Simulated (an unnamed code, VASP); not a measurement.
# TiSeS in two plane-wave programs

Wanted: the spread between two codes on one cell, functional and k mesh. The cell is taken from a series of runs on this material, whose earlier steps may have relaxed, scaled, displaced or heated it; both programs get it as it stands.

Main program and level: unnamed code; plane waves, with VASP 6.6.1 beside it; PBEsol.

## (1) The structure

The cell holds 3 atoms: 1 Ti, 1 S and 1 Se. Cell: a = 3.410 Å, b = 3.410 Å, c = 30.000 Å, α = 90.0°, β = 90.0°, γ = 120.0°. Vacuum lies along c.

## (2) VASP: zone-centre phonons, PBEsol, pair 1

Second derivatives magnify differences that forces hide, and they need a tight electronic threshold.

Lines of VASP's logs that name or quote its potential files are left out.

Contents of INCAR:

```
SYSTEM = TiSeS
PREC = Accurate
ENCUT = 500
EDIFF = 1E-08
NELM = 120
ISMEAR = 1
SIGMA = 0.2
LREAL = .FALSE.
ALGO = Normal
GGA = PS
NBANDS = 18
LASPH = .TRUE.
LORBIT = 11
LWAVE = .FALSE.
LCHARG = .FALSE.
ISIF = 2
LDIPOL = .TRUE.
IDIPOL = 3
DIPOL = 0.5 0.5 0.332
LVHAR = .TRUE.
IBRION = 8
GGA_COMPAT = .FALSE.
NELMDL = -8
KPAR = 2
```

Contents of POSCAR:

```
TiSeS
1.0
    3.4099453813      0.0000000000      0.0000000000
   -1.7049726907      2.9530993257      0.0000000000
    0.0000000000      0.0000000000     30.0000000000
Ti S Se
1 1 1
Direct
    0.0000000000      0.0000000000      0.3353131118
    0.3333333333      0.6666666667      0.3801394222
    0.6666666667      0.3333333333      0.2812141327
```

Contents of KPOINTS:

```
Automatic mesh
0
Gamma
15 15 1
0 0 0
```

PAW data sets: Ti_sv, S and Se (PBE family, release 64).

On the command line:

```bash
mpirun -np 2 vasp_std
```

Numbers of over 12 decimals in the logs are rounded to 6 here.

What it wrote:

```text
[banner, memory and clock lines left out]
running    2 mpi-ranks, on    1 nodes
 distrk:  each k-point on    1 cores,    2 groups
 distr:  one band on    1 cores,    1 groups

 POSCAR found type information on POSCAR TiS Se
 POSCAR found :  3 types and       3 ions
|                                                                             |
|               ----> ADVICE to this user running VASP <----                  |
|                                                                             |
|     You enforced a specific xc type in the INCAR file but a different       |
|     [... a line on the potential file left out ...]
|     I HOPE YOU KNOW WHAT YOU ARE DOING!                                     |
|                                                                             |

 LDA part: xc-table for (Slater+PW92), standard interpolation
 POSCAR, INCAR and KPOINTS ok, starting setup
 FFT: planning ... GRIDC
 FFT: planning ... GRID_SOFT
 FFT: planning ... GRID
 WAVECAR not read
 entering main loop
       N       E                     dE             d eps       ncg     rms          rms(c)
DAV:   1     0.170748003327E+03    0.17075E+03   -0.10456E+04  1204   0.972E+02
DAV:   2     0.206228224468E+01   -0.16869E+03   -0.16488E+03  1294   0.238E+02
DAV:   3    -0.224097244876E+02   -0.24472E+02   -0.24389E+02  1720   0.857E+01
DAV:   4    -0.234352816563E+02   -0.10256E+01   -0.10234E+01  1356   0.170E+01
DAV:   5    -0.235258644859E+02   -0.90583E-01   -0.90558E-01  1548   0.388E+00
DAV:   6    -0.235267114382E+02   -0.84695E-03   -0.84690E-03  1384   0.495E-01
DAV:   7    -0.235267433920E+02   -0.31954E-04   -0.31953E-04  1566   0.781E-02
DAV:   8    -0.235267436425E+02   -0.25046E-06   -0.25034E-06  1398   0.824E-03    0.139E+01
DAV:   9    -0.214816589255E+02    0.20451E+01   -0.30793E+01  1198   0.452E+01    0.102E+01
DAV:  10    -0.207208506308E+02    0.76081E+00   -0.20934E+01  1308   0.333E+01    0.595E+00
DAV:  11    -0.203076908483E+02    0.41316E+00   -0.42661E+00  1054   0.163E+01    0.217E+00
DAV:  12    -0.202534638138E+02    0.54227E-01   -0.32982E-01  1086   0.452E+00    0.731E-01
DAV:  13    -0.202506693317E+02    0.27945E-02   -0.15895E-02  1270   0.953E-01    0.482E-01
DAV:  14    -0.202489419935E+02    0.17273E-02   -0.41348E-03  1154   0.459E-01    0.248E-01
[...]
DAV:  27    -0.202487538754E+02   -0.27500E-05   -0.13421E-07  1198   0.243E-03    0.517E-04
DAV:  28    -0.202487563462E+02   -0.24708E-05   -0.73373E-08  1088   0.133E-03    0.233E-04
DAV:  29    -0.202487570437E+02   -0.69752E-06   -0.77838E-09  1030   0.333E-04    0.750E-05
DAV:  30    -0.202487573898E+02   -0.34611E-06   -0.29229E-09   886   0.301E-04    0.169E-04
DAV:  31    -0.202487574843E+02   -0.94433E-07   -0.11273E-09   820   0.308E-04    0.462E-05
DAV:  32    -0.202487575124E+02   -0.28187E-07    0.27690E-10   700   0.790E-05    0.461E-05
DAV:  33    -0.202487575295E+02   -0.17010E-07    0.31189E-10   690   0.666E-05    0.107E-05
DAV:  34    -0.202487575337E+02   -0.42210E-08    0.40845E-10   654   0.330E-05
   1 F= -.20248758E+02 E0= -.20249051E+02  d E =0.880389E-03
 Linear response reoptimize wavefunctions to high precision
DAV:   1    -0.202487575341E+02   -0.45020E-09    0.45260E-10   680   0.140E-05
DAV:   2    -0.202487575341E+02    0.30923E-10    0.45163E-10   642   0.541E-06
 Linear response DOF=           6
 Linear response progress:
  Degree of freedom:   1/  6
       N       E                     dE             d eps       ncg     rms          rms(c)
RMM:   1    -0.713300678008E+00   -0.71330E+00    0.12640E+01  4073   0.134E+02
RMM:   2    -0.684655836511E+00    0.28645E-01   -0.32834E-01  7163   0.470E+00    0.239E-01
RMM:   3    -0.681995621852E+00    0.26602E-02   -0.24281E-02  8201   0.104E+00    0.123E-01
[...]
RMM:  28    -0.764711401288E+00   -0.90896E-07    0.34541E-07  2376   0.138E-04    0.536E-06
RMM:  29    -0.764711418569E+00   -0.17281E-07    0.37117E-07  2398   0.124E-04    0.671E-06
RMM:  30    -0.764711419984E+00   -0.14156E-08    0.32186E-07  2183   0.112E-04    0.858E-06
RMM:  31    -0.764711421773E+00   -0.17883E-08    0.33352E-07  1947   0.102E-04    0.105E-05
RMM:  32    -0.764711420012E+00    0.17607E-08    0.29487E-07  2066   0.936E-05    0.118E-05
RMM:  33    -0.764711420604E+00   -0.59163E-09    0.30378E-07  1928   0.858E-05    0.131E-05
RMM:  34    -0.764711420628E+00   -0.24263E-10    0.25443E-07  1759   0.788E-05    0.145E-05
RMM:  35    -0.764711420710E+00   -0.81885E-10    0.27121E-07  1960   0.727E-05    0.155E-05
RMM:  36    -0.764711421464E+00   -0.75451E-09    0.22815E-07  1762   0.670E-05    0.170E-05
RMM:  37    -0.764711421895E+00   -0.43025E-09    0.24605E-07  1687   0.619E-05    0.182E-05
RMM:  38    -0.764711422190E+00   -0.29567E-09    0.19658E-07  1640   0.573E-05    0.193E-05
RMM:  39    -0.764711422675E+00   -0.48427E-09    0.22643E-07  1642   0.531E-05    0.202E-05
 first order change of Fermi-energy   0.12297E+01
 force on displaced ion       1 direction 3 :   0.000  -0.000 -35.761
 Linear response progress:
  Degree of freedom:   3/  6
       N       E                     dE             d eps       ncg     rms          rms(c)
RMM:   1    -0.116498315567E+00   -0.11650E+00   -0.16962E-01 10016   0.202E+00
[...]
RMM:  17    -0.999125905503E-01   -0.10133E-07   -0.12635E-07 10810   0.344E-05    0.144E-06
RMM:  18    -0.999125973432E-01   -0.67928E-08   -0.72239E-09 10832   0.233E-05    0.189E-06
 first order change of Fermi-energy   0.34058E-03
 force on displaced ion       2 direction 1 :  -4.887   0.001   0.002
 Linear response progress:
  Degree of freedom:   4/  6
       N       E                     dE             d eps       ncg     rms          rms(c)
RMM:   1    -0.187308430240E+00   -0.18731E+00   -0.29101E-01  2087   0.299E+00
RMM:   2    -0.144969058567E+00    0.42339E-01   -0.30013E-02  1959   0.775E-01    0.301E-01
RMM:   3    -0.142526052240E+00    0.24430E-02   -0.15433E-02  1948   0.633E-01    0.344E-01
RMM:   4    -0.140081072246E+00    0.24450E-02   -0.31784E-03  1741   0.461E-01    0.897E-02
RMM:   5    -0.140096767429E+00   -0.15695E-04   -0.88015E-04  1855   0.194E-01    0.724E-02
RMM:   6    -0.140277971020E+00   -0.18120E-03   -0.41444E-04  2135   0.111E-01    0.278E-02
RMM:   7    -0.140431991766E+00   -0.15402E-03   -0.12957E-04  2383   0.528E-02    0.115E-02
RMM:   8    -0.140527736890E+00   -0.95745E-04   -0.27155E-05  2318   0.256E-02    0.394E-03
RMM:   9    -0.140559088763E+00   -0.31352E-04   -0.91916E-06  2429   0.116E-02    0.294E-03
RMM:  10    -0.140592545280E+00   -0.33457E-04   -0.72398E-06  2260   0.626E-03    0.160E-03
RMM:  11    -0.140629696611E+00   -0.37151E-04   -0.10527E-05  2145   0.476E-03    0.765E-04
RMM:  12    -0.140634088265E+00   -0.43917E-05   -0.10752E-05  2346   0.234E-03    0.397E-04
RMM:  13    -0.140644107595E+00   -0.10019E-04   -0.57458E-06  2170   0.180E-03    0.219E-04
RMM:  14    -0.140645918996E+00   -0.18114E-05   -0.51466E-06  2210   0.128E-03    0.195E-04
[...]
RMM:  21    -0.140641203536E+00    0.90673E-07   -0.24577E-07  2368   0.482E-05    0.626E-06
RMM:  22    -0.140641196670E+00    0.68654E-08   -0.14313E-07  2474   0.330E-05    0.339E-06
RMM:  23    -0.140641214254E+00   -0.17584E-07   -0.98304E-08  2508   0.215E-05    0.229E-06
RMM:  24    -0.140641260906E+00   -0.46652E-07   -0.64529E-08  2339   0.186E-05    0.197E-06
RMM:  25    -0.140641284325E+00   -0.23419E-07   -0.25541E-08  2378   0.143E-05    0.146E-06
RMM:  26    -0.140641309661E+00   -0.25336E-07   -0.50795E-08  2345   0.130E-05    0.492E-07
RMM:  27    -0.140641338056E+00   -0.28395E-07   -0.19604E-08  2218   0.124E-05    0.422E-07
RMM:  28    -0.140641342214E+00   -0.41579E-08    0.37420E-08  2011   0.117E-05    0.379E-07
 first order change of Fermi-energy  -0.11108E+01
 force on displaced ion       2 direction 3 :  -0.000   0.000  -4.398
 Linear response progress:
  Degree of freedom:   5/  6
       N       E                     dE             d eps       ncg     rms          rms(c)
RMM:   1    -0.788008910301E-01   -0.78801E-01   -0.20892E-02 10000   0.138E+00
RMM:   2    -0.734328712055E-01    0.53680E-02   -0.50400E-03  7873   0.372E-01    0.722E-02
RMM:   3    -0.737707280649E-01   -0.33786E-03   -0.13585E-03  9345   0.137E-01    0.425E-02
RMM:   4    -0.741723574341E-01   -0.40163E-03   -0.29724E-04  9226   0.775E-02    0.804E-03
RMM:   5    -0.741568415787E-01    0.15516E-04   -0.89639E-05 10044   0.344E-02    0.495E-03
RMM:   6    -0.741569897788E-01   -0.14820E-06   -0.16097E-05  9938   0.153E-02    0.244E-03
RMM:   7    -0.741603088092E-01   -0.33190E-05   -0.30106E-06  9696   0.823E-03    0.212E-03
RMM:   8    -0.741626822542E-01   -0.23734E-05   -0.16445E-06  9652   0.457E-03    0.755E-04
RMM:   9    -0.741644895885E-01   -0.18073E-05    0.10447E-06 10708   0.238E-03    0.222E-04
RMM:  10    -0.741649277068E-01   -0.43812E-06    0.56042E-07 10831   0.109E-03    0.112E-04
RMM:  11    -0.741652771504E-01   -0.34944E-06    0.30346E-07 10947   0.586E-04    0.332E-05
RMM:  12    -0.741652576368E-01    0.19514E-07    0.15299E-07 11017   0.311E-04    0.192E-05
RMM:  13    -0.741652707558E-01   -0.13119E-07    0.42411E-08 10884   0.175E-04    0.556E-06
RMM:  14    -0.741652708516E-01   -0.95799E-10    0.17006E-08 11105   0.982E-05    0.575E-06
 first order change of Fermi-energy   0.39104E-03
 force on displaced ion       3 direction 1 :  -2.849  -0.000  -0.002
 Linear response progress:
  Degree of freedom:   6/  6
       N       E                     dE             d eps       ncg     rms          rms(c)
RMM:   1    -0.153818594128E+00   -0.15382E+00   -0.14282E-01  2029   0.263E+00
RMM:   2    -0.122062883695E+00    0.31756E-01   -0.17787E-02  1941   0.644E-01    0.233E-01
RMM:   3    -0.119180069677E+00    0.28828E-02   -0.13475E-02  1945   0.460E-01    0.193E-01
RMM:   4    -0.117498378668E+00    0.16817E-02   -0.18277E-03  1817   0.301E-01    0.105E-01
RMM:   5    -0.117477897614E+00    0.20481E-04   -0.65360E-04  2004   0.158E-01    0.510E-02
RMM:   6    -0.117616002418E+00   -0.13810E-03   -0.24596E-04  2327   0.730E-02    0.272E-02
RMM:   7    -0.117805809468E+00   -0.18981E-03   -0.71077E-05  2283   0.428E-02    0.778E-03
RMM:   8    -0.117866721405E+00   -0.60912E-04   -0.18870E-05  2422   0.201E-02    0.428E-03
RMM:   9    -0.117918416717E+00   -0.51695E-04   -0.70416E-06  2270   0.104E-02    0.287E-03
RMM:  10    -0.117970779204E+00   -0.52362E-04   -0.38514E-06  2082   0.757E-03    0.894E-04
RMM:  11    -0.117984953280E+00   -0.14174E-04   -0.38069E-06  2315   0.394E-03    0.538E-04
RMM:  12    -0.118009683554E+00   -0.24730E-04   -0.33110E-06  2181   0.288E-03    0.359E-04
RMM:  13    -0.118013201992E+00   -0.35184E-05   -0.55012E-06  2165   0.191E-03    0.270E-04
RMM:  14    -0.118014584518E+00   -0.13825E-05   -0.27510E-06  2285   0.118E-03    0.170E-04
RMM:  15    -0.118014899838E+00   -0.31532E-06   -0.14409E-06  2338   0.686E-04    0.966E-05
RMM:  16    -0.118012949506E+00    0.19503E-05   -0.70271E-07  2230   0.543E-04    0.799E-05
RMM:  17    -0.118011643781E+00    0.13057E-05   -0.64913E-07  2414   0.293E-04    0.496E-05
RMM:  18    -0.118010917900E+00    0.72588E-06   -0.28135E-07  2383   0.179E-04    0.125E-05
RMM:  19    -0.118010513341E+00    0.40456E-06   -0.27418E-07  2444   0.104E-04    0.105E-05
RMM:  20    -0.118010210559E+00    0.30278E-06   -0.12049E-07  2370   0.694E-05    0.135E-05
RMM:  21    -0.118010125326E+00    0.85233E-07   -0.96589E-08  2437   0.450E-05    0.415E-06
RMM:  22    -0.118010119640E+00    0.56866E-08   -0.43633E-08  2444   0.280E-05    0.207E-06
 first order change of Fermi-energy  -0.62162E+00
 force on displaced ion       3 direction 3 :  -0.000   0.000  -4.205
 Linear response finished
```

Hardware: 2 MPI ranks of Intel Xeon 6975P-C (Granite Rapids), shared host.

OUTCAR, selected parts (step 2):

```text
ion  position               nearest neighbor table
   1  0.000  0.000  0.335-   2 2.38   2 2.38   2 2.38   3 2.55   3 2.55   3 2.55
   2  0.333  0.667  0.380-   1 2.38   1 2.38   1 2.38
   3  0.667  0.333  0.281-   1 2.55   1 2.55   1 2.55

  LATTYP: Found a hexagonal cell.
 ALAT       =     3.4099453813
 C/A-ratio  =     8.7977948751

 Subroutine GETGRP returns: Found  6 space group operations
 (whereof  6 operations were pure point group operations)

The static configuration has the point symmetry C_3v.

 Found     27 irreducible k-points:

   k-points           NKPTS =     27   k-points in BZ     NKDIM =     27   number of bands    NBANDS=     18

   dimension x,y,z NGX =    28 NGY =   28 NGZ =  224
   dimension x,y,z NGXF=    56 NGYF=   56 NGZF=  448

   ENCUT  =  500.0 eV  36.75 Ry    6.06 a.u.   6.22  6.22 54.70*2*pi/ulx,y,z

   NELECT =      24.0000    total number of electrons

 k-points in reciprocal lattice and weights: Automatic mesh
   0.00000000  0.00000000  0.00000000       0.004
   0.06666667 -0.00000000  0.00000000       0.027
   0.13333333  0.00000000  0.00000000       0.027
   0.20000000  0.00000000  0.00000000       0.027
   0.26666667  0.00000000  0.00000000       0.027
   0.33333333 -0.00000000  0.00000000       0.027
   0.40000000  0.00000000  0.00000000       0.027
   0.46666667 -0.00000000  0.00000000       0.027
   0.06666667  0.06666667  0.00000000       0.027
[...]
0.33333333  0.26666667  0.00000000       0.053
   0.33333333  0.33333333  0.00000000       0.009

 dipolmoment           0.000000      0.000000      0.002492 electrons x Angstroem

 average (electrostatic) potential at core
       1 -84.6752       2 -94.6739       3 -61.0592

  Total        0.0259246      0.0259246      0.0489144     -0.0000000      0.0000000     -0.0000000
  in kB        0.1374913      0.1374913      0.2594184     -0.0000000      0.0000000     -0.0000000
  external PRESSURE =       0.1781337 kB  Pullay stress =       0.0000000 kB

  energy-cutoff  :      500.00
  volume of cell :      302.10
      direct lattice vectors                 reciprocal lattice vectors
     3.409945381  0.000000000  0.000000000     0.293259829  0.169313641  0.000000000
    -1.704972691  2.953099326  0.000000000     0.000000000  0.338627283  0.000000000
     0.000000000  0.000000000 30.000000000     0.000000000  0.000000000  0.033333333

 POSITION                                       TOTAL-FORCE (eV/Angst)
 -----------------------------------------------------------------------------------
      0.00000      0.00000     10.05939        -0.000000      0.000000      0.007172
     -0.00000      1.96873     11.40418         0.000000     -0.000000      0.019242
      1.70497      0.98437      8.43642        -0.000000     -0.000000     -0.026414
 -----------------------------------------------------------------------------------
    total drift:                                0.000000     -0.000000     -0.000273

 Eigenvectors and eigenvalues of the dynamical matrix
 ----------------------------------------------------

   1 f  =   14.072493 THz    88.420081 2PiTHz  469.407838 cm-1    58.199128 meV
             X         Y         Z           dx          dy          dz
      0.000000  0.000000 10.059393    -0.000000   -0.000000    0.962176
     -0.000000  1.968733 11.404183    -0.000000    0.000000   -0.249653
      1.704973  0.984366  8.436424     0.000000   -0.000000   -0.109046

   2 f  =    7.565033 THz    47.532502 2PiTHz  252.342329 cm-1    31.286447 meV
             X         Y         Z           dx          dy          dz
      0.000000  0.000000 10.059393    -0.000000    0.000000    0.117108
     -0.000000  1.968733 11.404183     0.000000   -0.000000    0.740430
      1.704973  0.984366  8.436424    -0.000000    0.000000   -0.661852

   3 f  =    6.945625 THz    43.640649 2PiTHz  231.681112 cm-1    28.724784 meV
             X         Y         Z           dx          dy          dz
      0.000000  0.000000 10.059393     0.371182   -0.236903    0.000000
     -0.000000  1.968733 11.404183    -0.735251    0.469267    0.000000
      1.704973  0.984366  8.436424     0.179400   -0.114500   -0.000000

   4 f  =    6.945625 THz    43.640649 2PiTHz  231.681112 cm-1    28.724784 meV
             X         Y         Z           dx          dy          dz
      0.000000  0.000000 10.059393     0.236903    0.371182   -0.000000
     -0.000000  1.968733 11.404183    -0.469267   -0.735251   -0.000000
      1.704973  0.984366  8.436424     0.114500    0.179400    0.000000

   5 f  =    3.806980 THz    23.919960 2PiTHz  126.987179 cm-1    15.744396 meV
             X         Y         Z           dx          dy          dz
      0.000000  0.000000 10.059393    -0.598897    0.382255    0.000000
     -0.000000  1.968733 11.404183    -0.163196    0.104162   -0.000000
      1.704973  0.984366  8.436424     0.570288   -0.363995   -0.000000

   6 f  =    3.806980 THz    23.919960 2PiTHz  126.987179 cm-1    15.744396 meV
             X         Y         Z           dx          dy          dz
      0.000000  0.000000 10.059393    -0.382255   -0.598897    0.000000
     -0.000000  1.968733 11.404183    -0.104162   -0.163196    0.000000
      1.704973  0.984366  8.436424     0.363995    0.570288    0.000000

   7 f/i=    0.000664 THz     0.004172 2PiTHz    0.022150 cm-1     0.002746 meV
             X         Y         Z           dx          dy          dz
      0.000000  0.000000 10.059393     0.184366   -0.517024   -0.000000
     -0.000000  1.968733 11.404183     0.150849   -0.423032   -0.000000
      1.704973  0.984366  8.436424     0.236782   -0.664017   -0.000000

   8 f/i=    0.000664 THz     0.004172 2PiTHz    0.022150 cm-1     0.002746 meV
             X         Y         Z           dx          dy          dz
      0.000000  0.000000 10.059393     0.517024    0.184366    0.000000
     -0.000000  1.968733 11.404183     0.423032    0.150849    0.000000
      1.704973  0.984366  8.436424     0.664017    0.236782    0.000000

   9 f/i=    5.118079 THz    32.157838 2PiTHz  170.720732 cm-1    21.166664 meV
             X         Y         Z           dx          dy          dz
      0.000000  0.000000 10.059393    -0.000000    0.000000   -0.245974
     -0.000000  1.968733 11.404183    -0.000000    0.000000   -0.624048
      1.704973  0.984366  8.436424    -0.000000    0.000000   -0.741661

 ELASTIC MODULI CONTR FROM IONIC RELAXATION (kBar)
 Direction    XX          YY          ZZ          XY          YZ          ZX
 --------------------------------------------------------------------------------
 XX         -96.3706    -67.1132   -152.3582      0.0000     43.2829     -0.0000
 YY         -67.1132    -96.3706   -152.3582      0.0000    -43.2829      0.0000
 ZZ        -152.3582   -152.3582   -284.0827      0.0000      0.0000      0.0000
 XY           0.0000      0.0000      0.0000    -14.6287      0.0000     39.5768
 YZ          43.2829    -43.2829      0.0000      0.0000   -145.0726      0.0000
 ZX          -0.0000      0.0000      0.0000     39.5768      0.0000   -116.1605
 --------------------------------------------------------------------------------

 vacuum level on the upper side and lower side of the slab         2.145         2.100
```

This run has no spin polarisation, so a moment on Ti, if there is one, isn't seen. Energies printed during the response cycles are not total energies of the cell. The PAW data sets were made with PBE, which is usual practice but a small mismatch for other functionals.

## Going back: the dipole correction in a response run

The input of VASP's phonon run in step 2 combines linear response (IBRION = 8) with the dipole correction (LDIPOL). VASP doesn't warn of that, but in this version the combination can spoil the modes that move atoms along the normal. The modes show it: a free slab can be moved in any direction at no cost, so three of them must be zero, yet only two lie within 10 cm⁻¹ of zero.

The rerun leaves the dipole correction out. Changes to INCAR:

```diff
-LDIPOL = .TRUE.
-IDIPOL = 3
-DIPOL = 0.5 0.5 0.332
-LVHAR = .TRUE.
-KPAR = 2
+KPAR = 8
```

KPAR shares the k points among the ranks. Before and after:

| run | LDIPOL |
| --- | --- |
| first run | on |
| rerun | off |
| finite displacements | on |

The modes in cm⁻¹, with imaginary ones negative and each column sorted, so that a row need not be the same vibration throughout:

| no. | first run | rerun | finite displacements |
| --- | --- | --- | --- |
| 1 | -170.7 | -0.1 | -0.1 |
| 2 | 0.0 | 0.0 | -0.1 |
| 3 | 0.0 | 0.0 | 0.0 |
| 4 | 127.0 | 126.9 | 127.0 |
| 5 | 127.0 | 126.9 | 127.0 |
| 6 | 231.7 | 231.7 | 231.7 |
| 7 | 231.7 | 231.7 | 231.7 |
| 8 | 252.3 | 245.7 | 245.7 |
| 9 | 469.4 | 371.4 | 371.5 |

Finite displacements (IBRION = 6) are an independent check, and do work with the dipole correction. Row by row, the rerun and that check differ by at most 0.2 cm⁻¹. Differences are taken before rounding. The first run was on 2 MPI ranks of Intel Xeon 6975P-C (Granite Rapids), shared host. The new runs used another build of VASP 6.6.1, on 8 MPI ranks of AMD EPYC (Zen 4) in a virtual machine, shared host.

Row by row, the first run and the rerun differ most at no. 1 (-170.7 against -0.1 cm⁻¹), no. 8 (252.3 against 245.7 cm⁻¹) and no. 9 (469.4 against 371.4 cm⁻¹). The new values replace the first ones. The other numbers above are still those of the first settings.

(Part 1 of 2 ends here.)

[Lines on the potential files, build, host, timing and source positions are cut from VASP's logs without a mark.]

[Logs are printed without paths, hosts, clocks, repeated set-up lines and the standing remarks that a program may print on its own settings, such as how far it seeks lower states.]

[Hosts, paths, dates, database ids (printed as entryN), source tags and the programs' standing remarks are cut or masked in the printed files.]

[VASP runs that did not converge can be left out without a line of their own.]
